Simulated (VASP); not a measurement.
Wanted: the native input for a VASP 6.6.1 run.

| Property | Result |
| --- | --- |
| Task | single point |
| Functional | LDA |
| Potentials or basis | VASP PAW LDA potentials, release 64 (Mg_sv, O) |
| Cutoff | 600 eV |
| k mesh | 10 × 10 × 10 |
| Occupations | gaussian, width 0.02 eV |
| Spin | no spin polarisation |
| Dipole correction | no |
| Further INCAR settings | ALGO = Normal; EDIFF = 1e-06; NBANDS = 15 |

The structure of MgO (kat) lies in POSCAR:

```
MgO
1.0
    0.0000000000      2.1037650585      2.1037650585
    2.1037650585      0.0000000000      2.1037650585
    2.1037650585      2.1037650585      0.0000000000
Mg O
1 1
Direct
    0.0000000000      0.0000000000      0.0000000000
    0.5000000000      0.5000000000      0.5000000000
```

This cell differs from its parent crystal: strained cell.

These files were run (other wordings do the same):

INCAR

```
PREC = Accurate
ENCUT = 600
EDIFF = 1E-6
ISMEAR = 0
SIGMA = 0.02
LREAL = F
LASPH = T
NELM = 120
ALGO = Normal
ISIF = 2
LWAVE = F
LCHARG = T
LELF = T
LVHAR = T
NBANDS = 15
GGA_COMPAT = F
```

KPOINTS

```
regular mesh
0
Gamma
  10 10 10
```

Potentials or basis: VASP PAW LDA potentials, release 64 (Mg_sv, O).

Command:

```bash
$ cat potpaw_LDA.64/Mg_sv/POTCAR potpaw_LDA.64/O/POTCAR > POTCAR
$ mpirun -np 1 vasp_std > vasp.out
```

Results of the run:

- Pressure: -5.3 GPa
- Band gap on the k mesh: 4.71 eV, direct

Caveat: the cell differs from its parent crystal (strained cell); the cutoff is under 1.25 times the usual one of these potentials, so pressure, stress and relaxed cells hold a basis-set (Pulay) error.

It took 7.2 s on 1 thread of AMD EPYC 9R45 96-Core Processor (Zen 5) (shared host), peak memory 0.1 GiB.

A second look at the settings:

There is a fault in the input of the VASP run above. ENCUT = 600 eV leaves little margin over the default cutoff (ENMAX) of the Mg_sv potential. An incomplete basis shows most in the stress, where it acts as a false pressure (Pulay stress), and so also in a relaxed cell. The usual choice for stresses is about 1.3 times the largest ENMAX.

The run was repeated with this line in the INCAR, and nothing else changed:

```
ENCUT = 650
```

|  | first run | second run |
| --- | --- | --- |
| pressure (GPa) | -5.29 | -5.66 |
| gap on the k mesh (eV) | 4.71 | 4.71 |

With the change the pressure falls by 0.37 GPa. As far as this setting goes, the second run's values are the better ones. The other settings and the input cell are as before, and weren't tested.

Both runs used VASP 6.6.1, the later one in a build with local bug fixes that don't change this comparison. The second took 11 s on one core of an Intel Xeon Platinum 8259CL, on a shared host.
